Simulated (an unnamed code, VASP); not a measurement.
# SnTe2: VASP beside the unnamed code, part 2 of 2

One calculation is typed for both programs; each brings its own data sets. How far apart do they land? The cell is taken from a series of runs on this material, whose earlier steps may have relaxed, scaled, displaced or heated it; both programs get it as it stands.

VASP 6.6.1 and the unnamed code.

So far: The structure; VASP: zone-centre phonons, PBE, pair 1.

**3. The unnamed code: zone-centre phonons, PBE, pair 1**

Level of this step: the unnamed code beside VASP: Kohn-Sham DFT, plane waves, PBE (unnamed code).

The unnamed code runs on its PAW soft_1 files.

The same cell, functional, mesh and smearing now go to the unnamed code, which takes its cutoff from its data sets.

Input file input.yaml:

```yaml
crystal:
  lattice:
    - [3.7261387978, 0.0, 0.0]
    - [-1.8630693989, 3.2269308569, 0.0]
    - [0.0, 0.0, 32.41096548]
  atoms:
    - { symbol: Sn, position: [0.3333333333, 0.6666666667, 0.3085375537] }
    - { symbol: Te, position: [0.6666666667, 0.3333333333, 0.3757860952] }
    - { symbol: Te, position: [0.6666666667, 0.3333333333, 0.2412890122] }
  periodic: [true, true, false]
kpoints:
  mp_grid: { grid: [12, 12, 1] }
hamiltonian:
  xc: pbe
  pseudopotentials: { kind: paw, paw: { folder: soft_1 } }
scf:
  occupations: { method: methfessel_paxton, width: 0.2 }
output:
  eigenvalues: true
phonons:
  method: dfpt
```

Started as:

```
$ dft run input.yaml --threads 4 --pin off --max-ram 16384MiB --backend cpu --events-out ev --progress --plain --runs-dir out
```

Numbers of over 12 decimals in the logs are rounded to 6 here.

The log of the run:

```text
Warning: crystal.symmetry: narrowed to the stabiliser of the run's FFT grids — unitary ops 12 → 6. A phonons.method: dfpt run fills in the rows of the dynamical matrix that it does not solve by its symmetry operations, which is exact only for operations that map its FFT grids onto themselves: filled in by any other, the frequencies could depend on the order in which like atoms are typed, or, by more than the grids' own error, on where the crystal sits among the grids' points. Excluded: 6 operations. The run can therefore solve more perturbations, solve them on more k-points, or both, and cost more. [rest of the remark cut]
Engine: dft, aarch64-unknown-linux-gnu
Pseudopotentials: kind: paw
Pseudopotential: Sn, paw, valence charge 14, recommended cutoff 420 eV (normal), soft_1/Sn.paw
Pseudopotential: Te, paw, valence charge 16, recommended cutoff 420 eV (normal), soft_1/Te.paw
Functional definition: PBE
  parameter kappa = 0.804
  parameter beta = 0.066725
  exchange = pbe_x(kappa = kappa, mu = beta*pi^2/3)
  correlation = pbe_c(beta = beta)
Crystal: 3 atoms, lattice volume = 389.709 Å³
Basis set: ecut = 420 eV, 7681 PW (Γ), exchange–correlation on 50×50×450 points (8 copies of the dense FFT grid, shifted against one another)
Bands: 28, of which v1, the nominal top of the filled ones, is band 23 counted from 1 (22 counted from 0)
Symmetry: 12 space group operations
k-points: 43 of 144 (irreducible under 2 space group operations, time reversal used)
Non-local potential: Sn, projectors of the file, l = 0: 2, l = 1: 2, l = 2: 2, l = 3: 1
Non-local potential: Te, projectors of the file, l = 0: 2, l = 1: 2, l = 2: 2, l = 3: 1
PAW form: soft (Blöchl's): semilocal exchange-correlation on the pseudo side does not see the compensation charge
PAW one-centre angular grid: Sn, 590 points (default); XC on 64 Gauss nodes
PAW one-centre angular grid: Te, 590 points (default); XC on 64 Gauss nodes
Initial density: superposition of atomic densities (neutral atoms: chi_scale 0, normalization atom)
Initial wavefunctions: pseudopotential atomic-orbital guess
Functional: x = pbe(κ = 0.804, μ = 0.219515), c = pbe(β = 0.066725)
iter 1 solved again at ethr=4.48e-4 eV; its pass at ethr=3.10e-3 eV (dr2=2.06e-1 eV) is discarded
SCF iter   1: F=—  HF=-19984.101731 eV  |F-HF|=—  |Δ(HF+E_count)|=         —  Δρ=5.97e-3  dr2=2.16e-1  ethr=4.48e-4  ⟨swp⟩=1.9  Hψ=10220  notcnv=0
preconditioner: auto → LDOS  [insulator: Δε(μ)=0.172 eV  Ē_g=8.148 eV  σ=0.200 eV  W_gap=0.52  n_scr=18 (ndim 8)  ℏωp=7.5 eV  f_vac=0.732  D(μ)=1.51/eV (n_scr^D=8)  ε∞_Penn≈1.9  β→1.0]
SCF iter   2: F=—  HF=-19984.061167 eV  |F-HF|=—  |Δ(HF+E_count)|=   4.06e-2  S|Δr|=    0.00e0  Δρ=2.68e-3  dr2=4.25e-2  ethr=4.48e-4  ⟨swp⟩=4.2  Hψ=3199  notcnv=0
SCF iter   3: F=—  HF=-19984.052445 eV  |F-HF|=—  |Δ(HF+E_count)|=   8.72e-3  S|Δr|=    0.00e0  Δρ=1.17e-3  dr2=9.84e-3  ethr=9.23e-5  ⟨swp⟩=2.7  Hψ=2611  notcnv=0  defer=3
SCF iter   4: F=—  HF=-19984.049966 eV  |F-HF|=—  |Δ(HF+E_count)|=   2.48e-3  S|Δr|=    0.00e0  Δρ=2.77e-4  dr2=3.00e-4  ethr=2.14e-5  ⟨swp⟩=4.0  Hψ=2667  notcnv=0  defer=3
SCF iter   5: F=—  HF=-19984.049904 eV  |F-HF|=—  |Δ(HF+E_count)|=   6.23e-5  S|Δr|=    0.00e0  Δρ=6.54e-5  dr2=4.94e-5  ethr=6.53e-7  ⟨swp⟩=3.9  Hψ=2916  notcnv=0  defer=3
SCF iter   6: F=—  HF=-19984.049906 eV  |F-HF|=—  |Δ(HF+E_count)|=   2.52e-6  S|Δr|=    0.00e0  Δρ=1.34e-5  dr2=8.65e-7  ethr=1.07e-7  ⟨swp⟩=2.7  Hψ=1647  notcnv=0  defer=3
SCF iter   7: F=—  HF=-19984.049898 eV  |F-HF|=—  |Δ(HF+E_count)|=   8.86e-6  S|Δr|=    0.00e0  Δρ=6.13e-6  dr2=1.33e-7  ethr=1.88e-9  ⟨swp⟩=3.5  Hψ=2628  notcnv=0  defer=3
SCF iter   8: F=—  HF=-19984.049898 eV  |F-HF|=—  |Δ(HF+E_count)|=   1.79e-8  S|Δr|=    0.00e0  Δρ=1.55e-6  dr2=8.93e-9  ethr=2.89e-10  ⟨swp⟩=3.0  Hψ=2446  notcnv=0  defer=3
SCF iter   9: F=—  HF=-19984.049898 eV  |F-HF|=—  |Δ(HF+E_count)|=   1.75e-9  S|Δr|=    0.00e0  Δρ=1.52e-7  dr2=7.33e-11  ethr=1.94e-11  ⟨swp⟩=3.2  Hψ=2191  notcnv=0  defer=3
SCF iter  10: F=—  HF=-19984.049898 eV  |F-HF|=—  |Δ(HF+E_count)|=   1.40e-9  S|Δr|=    0.00e0  Δρ=6.95e-8  dr2=1.38e-11  ethr=1.00e-12  ⟨swp⟩=16.7  Hψ=9873  notcnv=0
SCF iter  11: F=-19984.049898 eV  HF=-19984.049898 eV  |F-HF|=3.27e-11  |Δ(HF+E_count)|=  9.09e-11  S|Δr|=    0.00e0  Δρ=2.89e-8  dr2=3.06e-12  ethr=1.00e-12  ⟨swp⟩=7.6  Hψ=6136  notcnv=0
SCF 1 converged in 11 iterations: F = -19984.049898 eV  dr2 = 3.06e-12
  greatest PAW one-centre occupation: 0.998 electrons in one spin orbital (limit 2), on the Te atom at site 2 (counted from 0), in its partial waves of l = 2
DFPT response loops at Γ: preconditioner auto → none (partly filled bands, converged f_vac=0.736); β = 0.50; Broyden in place of MSR1
SCF converged after 11 iterations
Stability not checked: this state was not tested for a lower state beside it, because cold or Methfessel-Paxton smearing, or corrected tetrahedra, fill the levels in a way that the test cannot read (fill_not_monotonic; see scf.lower_state_search)
Free energy (F): -19984.049898 eV
Harris-Foulkes:  -19984.049898 eV  (|F-HF|=3.27e-11)
Internal energy: -19984.050494 eV  (E = F + TS)
E sigma→0 (E₀):  -19984.050047 eV
Entropy (-TS):   0.000596 eV (0.199 meV/atom)
Fermi energy:    -4.858714 eV
--- Per-component energies (eV) ---
  E_band       = -1247.102623
  E_kinetic    = 509.987475
  E_local      = -98596.281576  (includes V_loc(G=0)·N_el)
  E_nonlocal   = 275.129700
  E_hartree    = 48978.457312
  E_xc         = -370.084624
  E_vxc        = -282.907754  (∫ρ·V_xc dr)
  E_paw        = -13708.693936  (= ΣΔE_a)
  E_vpaw       = -1109.945490  (= ΣTr[D̂ρ^β])
  E_aug_tail   = 0.000466  (compensation charges beyond the density's cutoff)
  E_ewald      = 42927.434689
  E_smearing   = 0.000596  (= −TS)
  E_closure    = -0.000000  (closes the sum)
  Σ components = -19984.049898   (vs F -19984.049898, Δ=0.00e0)
--- Band table (eV; the first three rows and the last of 43) ---
  k-point 0: bands = [... 19 lower, -4.4247, -4.0154, -4.0154, -3.5783, -3.5783, -0.9629 (-0.9633°), -0.4657, -0.4657, ... 1 higher]
  k-point 1: bands = [... 19 lower, -5.0703, -4.2128, -4.2100, -3.9244, -3.6961, -1.0155 (-1.0155°), -0.7568 (-0.7574°), -0.3835, ... 1 higher]
  k-point 2: bands = [... 19 lower, -6.3136, -5.4502, -4.6547, -3.9891, -3.9227, -1.9395, -0.4357 (-0.4364°), -0.3261, ... 1 higher]
  k-point 42: bands = [... 19 lower, -8.2110, -8.0757, -6.7023, -5.9435, -5.2137, -3.3633, -1.2282, -1.0082, ... 1 higher]
  ° read free of the cell's end (the report's vacuum.weakly_bound_levels)
--- Phonons (Γ-DFPT): 6 representative perturbations + reference, on 43 of 144 k-points (Σ response iterations 23) ---
  ASR residual: 2.439e-4 → 0.000e0 eV/Å²; symmetrization residual: 6.742e-5 eV/Å²
  The last average, over the group as it would stand without the narrowing to the FFT grids, took up to 1.296e-5 eV/Å² of the zone centre's force constants
  ASR residual per site (eV/Å²): 2.44e-4 2.94e-5 5.44e-5
  Γ frequencies (cm⁻¹): 0.00 0.00 0.00 56.43 56.43 87.25 87.25 100.59 114.51
  non-analytic LO–TO correction: not included (Born effective charges unavailable; polar crystals: no LO–TO splitting at Γ)
```

Run time: 99 s. Hardware: 4 threads of Arm Neoverse V1, shared host; peak memory 1.8 GiB.

**4. Comparison**

Known differences besides the potentials themselves: the unnamed code cuts the interaction across the vacuum, VASP repeats the sheet with a dipole correction (LDIPOL); the data sets hold 46 valence electrons in the unnamed code (on its PAW soft_1 files) and 26 in VASP; the cutoff is 420 eV in the unnamed code and 500 eV in VASP. Total energies have different zeros and are not compared.

The two programs side by side:

```
                              quantity  unnamed  VASP  difference
frequency 1 of the sorted lists (cm⁻¹)     0.0  -57.8       +57.8
```

That frequency is where the two lists differ most. Here are all the zone-centre modes by rising frequency (cm⁻¹; imaginary ones negative). Three are rigid translations and should lie at zero:

```
program                                                    modes
 unnamed     0.0, 0.0, 0.0, 56.4, 56.4, 87.2, 87.2, 100.6, 114.5
   VASP  -57.8, -0.1, -0.1, 56.5, 56.5, 87.6, 87.6, 101.0, 104.6
```

Not compared: the zone-centre modes one by one (VASP has an acoustic mode far from zero). Where the cell holds vacuum, a pressure given here is an average over it and none of the material.

**5. VASP: zone-centre phonons, PBE, pair 2**

Second derivatives magnify differences that forces hide, and they need a tight electronic threshold.

Input file INCAR:

```
SYSTEM = SnTe2
PREC = Accurate
ENCUT = 500
EDIFF = 1E-08
NELM = 120
ISMEAR = 1
SIGMA = 0.2
LREAL = .FALSE.
ALGO = Normal
GGA = PE
NBANDS = 19
LORBIT = 11
LWAVE = .FALSE.
LCHARG = .FALSE.
ISIF = 2
LDIPOL = .TRUE.
IDIPOL = 3
DIPOL = 0.5 0.5 0.309
LVHAR = .TRUE.
IBRION = 8
LASPH = .TRUE.
GGA_COMPAT = .FALSE.
NELMDL = -8
KPAR = 2
```

Input file POSCAR:

```
SnTe2
1.0
    3.6881169733      0.0000000000      0.0000000000
   -1.8440584867      3.2927865887      0.0000000000
    0.0000000000      0.0000000000     32.4109654800
Sn Te
1 2
Direct
    0.3373996529      0.6747993058      0.3085375537
    0.6646335069      0.3292670138      0.3755134395
    0.6646335069      0.3292670138      0.2415616678
```

Input file KPOINTS:

```
Automatic mesh
0
Gamma
12 12 1
0 0 0
```

The projector-augmented-wave data sets are Sn_d and Te (PBE family, release 64).

Started as:

```
$ mpirun -np 2 vasp_std
```

The log of the run:

```text
[... set-up lines as in an earlier step ...]
 entering main loop
       N       E                     dE             d eps       ncg     rms          rms(c)
DAV:   1     0.158661142710E+03    0.15866E+03   -0.99484E+03  1954   0.978E+02
DAV:   2     0.516381325955E+01   -0.15350E+03   -0.14933E+03  2154   0.206E+02
DAV:   3    -0.933711320506E+01   -0.14501E+02   -0.14433E+02  2090   0.768E+01
DAV:   4    -0.983265091020E+01   -0.49554E+00   -0.49426E+00  2424   0.158E+01
[...]
DAV:  25    -0.979059283399E+01   -0.22736E-06    0.53782E-10  1676   0.111E-04    0.623E-05
DAV:  26    -0.979059308809E+01   -0.25411E-06   -0.69271E-10  1459   0.108E-04    0.884E-05
DAV:  27    -0.979059309649E+01   -0.83969E-08    0.12780E-09  1476   0.282E-05
   1 F= -.97905931E+01 E0= -.97919810E+01  d E =0.416375E-02
 Linear response reoptimize wavefunctions to high precision
DAV:   1    -0.979059313324E+01   -0.36747E-07    0.11708E-09  1378   0.392E-05
DAV:   2    -0.979059313325E+01   -0.10914E-10    0.12984E-09  1352   0.133E-05
[...]
RMM:   8    -0.398365545417E-01    0.12286E-05    0.40656E-08  3326   0.513E-04    0.977E-05
RMM:   9    -0.398364089586E-01    0.14558E-06    0.63535E-08  3518   0.174E-04    0.405E-05
RMM:  10    -0.398364174023E-01   -0.84436E-08    0.24234E-09  3566   0.587E-05    0.152E-05
 first order change of Fermi-energy   0.28619E-01
 force on displaced ion       2 direction 2 :   0.000  -1.330   0.037
 Linear response progress:
  Degree of freedom:   6/  6
       N       E                     dE             d eps       ncg     rms          rms(c)
RMM:   1    -0.114542992161E+00   -0.11454E+00   -0.14721E-02  3979   0.149E+00
RMM:   2    -0.858456492123E-01    0.28697E-01   -0.15149E-02  3354   0.572E-01    0.363E-01
RMM:   3    -0.121649528821E+00   -0.35804E-01   -0.19098E-02  3232   0.519E-01    0.749E-01
RMM:   4    -0.734949025544E-01    0.48155E-01   -0.74627E-03  3155   0.325E-01    0.638E-02
[...]
RMM:  20    -0.737223549493E-01    0.19678E-06   -0.43004E-09  3388   0.200E-05    0.746E-06
RMM:  21    -0.737222105511E-01    0.14440E-06   -0.14339E-08  3058   0.136E-05    0.671E-06
RMM:  22    -0.737222074288E-01    0.31223E-08    0.66767E-09  3120   0.533E-06    0.135E-06
 first order change of Fermi-energy   0.49742E+00
 force on displaced ion       2 direction 3 :  -0.000   0.038  -4.294
 Linear response finished
```

OUTCAR, selected parts (step 5):

```text
  Total        0.6201342      0.7665885      0.0067662     -0.0000000      0.0000000      0.0000000
  in kB        2.5242714      3.1204169      0.0275419     -0.0000000      0.0000000      0.0000000
  external PRESSURE =       1.8907434 kB  Pullay stress =       0.0000000 kB

 POSITION                                       TOTAL-FORCE (eV/Angst)
 -----------------------------------------------------------------------------------
     -0.00000      2.22197     10.00000        -0.000000      0.000438      0.000000
      1.84406      1.08421     12.17075         0.000000     -0.000219      0.004777
      1.84406      1.08421      7.82925         0.000000     -0.000219     -0.004777
 -----------------------------------------------------------------------------------
    total drift:                               -0.000000      0.000517      0.000081

[... 2 further parts left out ...]
```

**6. The unnamed code: zone-centre phonons, PBE, pair 2**

The same cell, functional, mesh and smearing now go to the unnamed code, which takes its cutoff from its data sets.

The cell is taken from a series of runs on this material, whose earlier steps may have relaxed, scaled, displaced or heated it; both programs get it as it stands.

input.yaml, the sections that differ from step 3:

```yaml
crystal:
  lattice:
    - [3.6881169733, 0.0, 0.0]
    - [-1.8440584867, 3.2927865887, 0.0]
    - [0.0, 0.0, 32.41096548]
  atoms:
    - { symbol: Sn, position: [0.3373996529, 0.6747993058, 0.3085375537] }
    - { symbol: Te, position: [0.6646335069, 0.3292670138, 0.3755134395] }
    - { symbol: Te, position: [0.6646335069, 0.3292670138, 0.2415616678] }
  periodic: [true, true, false]
# kpoints, hamiltonian, scf, output, phonons: as in step 3
```

Started as:

```
$ dft run input.yaml --threads 4 --pin off --max-ram 16384MiB --backend cpu --events-out ev --progress --plain --runs-dir out
```

The log of the run:

```text
[...]
Crystal: 3 atoms, lattice volume = 393.605 Å³
Basis set: ecut = 420 eV, 7733 PW (Γ), exchange–correlation on 54×54×450 points (8 copies of the dense FFT grid, shifted against one another)
Bands: 28, of which v1, the nominal top of the filled ones, is band 23 counted from 1 (22 counted from 0)
Symmetry: 4 space group operations
[...]
k-point 42: bands = [... 19 lower, -8.2116, -8.1381, -6.6888, -5.9060, -5.2260, -3.3745, -1.2286, -1.0386, ... 1 higher]
  ° read free of the cell's end (the report's vacuum.weakly_bound_levels)
[...]
ASR residual: 1.725e-4 → 0.000e0 eV/Å²; symmetrization residual: 8.259e-5 eV/Å²
[...]
ASR residual per site (eV/Å²): 1.72e-4 5.00e-5 4.32e-5
  Γ frequencies (cm⁻¹): 0.00 0.00 0.00 54.44 56.62 85.79 87.14 101.57 113.36
[...]
[key lines of the parts left out:]
SCF converged after 10 iterations
Free energy (F): -19984.059698 eV
Fermi energy:    -4.910109 eV
```

Wall time 2.4 min (4 threads of Arm Neoverse V1, shared host); peak memory 1.9 GiB.

**7. Differences**

What differs besides the data sets and the points named for the pairs above, as far as they apply: the data sets hold 46 valence electrons in the unnamed code (on its PAW soft_1 files) and 26 in VASP. Total energies have different zeros and are not compared.

The two programs side by side:

```
                              quantity  unnamed  VASP  difference
frequency 1 of the sorted lists (cm⁻¹)     0.0  -58.4       +58.4
```

That frequency is where the two lists differ most. Here are all the zone-centre modes by rising frequency (cm⁻¹; imaginary ones negative). Three are rigid translations and should lie at zero:

```
program                                                    modes
 unnamed     0.0, 0.0, 0.0, 54.4, 56.6, 85.8, 87.1, 101.6, 113.4
   VASP  -58.4, -0.4, -0.2, 54.5, 56.8, 85.5, 87.2, 102.2, 103.2
```

Not compared: the zone-centre modes one by one (VASP has an acoustic mode far from zero). Where the cell holds vacuum, a pressure given here is an average over it and none of the material.

**8. Results**

```json
{
 "difference in frequency 1 of the sorted lists (zone-centre phonons, PBE, pair 1)": "58 cm⁻¹",
 "difference in frequency 1 of the sorted lists (zone-centre phonons, PBE, pair 2)": "58 cm⁻¹"
}
```

In words: The difference in frequency 1 of the sorted lists is 58 cm⁻¹ (zone-centre phonons, PBE, pair 1). The data sets hold unlike numbers of valence electrons (46 in the unnamed code and 26 in VASP), so part of the differences may come from the potentials. What causes the difference of the zone-centre phonons, PBE, pair 1 pair stays open here. What causes the difference of the zone-centre phonons, PBE, pair 2 pair stays open here. Such differences can come from data sets, numerical settings and the points named under the comparisons, not from the functional's error against experiment.

**Going back: the dipole correction in a response run**

The input of VASP's phonon run in step 5 combines linear response (IBRION = 8) with the dipole correction (LDIPOL). VASP doesn't warn of that, but in this version the combination can spoil the modes that move atoms along the normal. The modes show it: a free slab can be moved in any direction at no cost, so three of them must be zero, yet only two lie within 10 cm⁻¹ of zero.

The rerun leaves the dipole correction out. Changes to INCAR:

```diff
-LDIPOL = .TRUE.
-IDIPOL = 3
-DIPOL = 0.5 0.5 0.309
-LVHAR = .TRUE.
-KPAR = 2
+KPAR = 16
```

KPAR shares the k points among the ranks. The runs of the test:

| run | LDIPOL |
| --- | --- |
| first run | on |
| rerun | off |
| finite displacements | on |

The modes in cm⁻¹, with imaginary ones negative and each column sorted, so that a row need not be the same vibration throughout:

| no. | first run | rerun | finite displacements | unnamed code, unchanged |
| --- | --- | --- | --- | --- |
| 1 | -58.4 | -0.4 | -0.2 | 0.0 |
| 2 | -0.4 | -0.2 | -0.1 | 0.0 |
| 3 | -0.2 | -0.1 | 0.0 | 0.0 |
| 4 | 54.5 | 54.5 | 54.5 | 54.4 |
| 5 | 56.8 | 56.8 | 56.7 | 56.6 |
| 6 | 85.5 | 85.5 | 85.7 | 85.8 |
| 7 | 87.2 | 87.2 | 87.2 | 87.1 |
| 8 | 102.2 | 102.1 | 102.1 | 101.6 |
| 9 | 103.2 | 113.8 | 114.1 | 113.4 |

Finite displacements (IBRION = 6) are an independent check, and do work with the dipole correction. Row by row, the rerun and that check differ by at most 0.3 cm⁻¹. The first run was on 2 MPI ranks of Intel Xeon Platinum 8488C (Sapphire Rapids), shared host. The new runs used another build of VASP 6.6.1, on 16 MPI ranks of AMD EPYC (Zen 4) in a virtual machine, shared host.

Other runs of this study shared this setting, and were rerun too (modes are numbered from the lowest):

| run | quantity | first | rerun |
| --- | --- | --- | --- |
| PBE phonon run, first cell vector 3.726 Å | mode 1 (cm⁻¹) | -57.8 | -0.3 |
|  | mode 9 (cm⁻¹) | 104.6 | 115.6 |

Row by row, the first run and the rerun differ most at no. 1 (-58.4 against -0.4 cm⁻¹) and no. 9 (103.2 against 113.8 cm⁻¹). Row by row, the rerun and the unnamed code differ by at most 0.6 cm⁻¹. These values supersede the first ones. Other numbers and conclusions above still rest on the first settings, and may be off too.

[Lines on the potential files, build, host, timing and source positions are cut from VASP's logs without a mark.]

[Logs are printed without paths, hosts, clocks, repeated set-up lines and the standing remarks that a program may print on its own settings, such as how far it seeks lower states.]

[Hosts, paths, dates, database ids (printed as entryN), source tags and the programs' standing remarks are cut or masked in the printed files.]

[VASP runs that did not converge can be left out without a line of their own.]
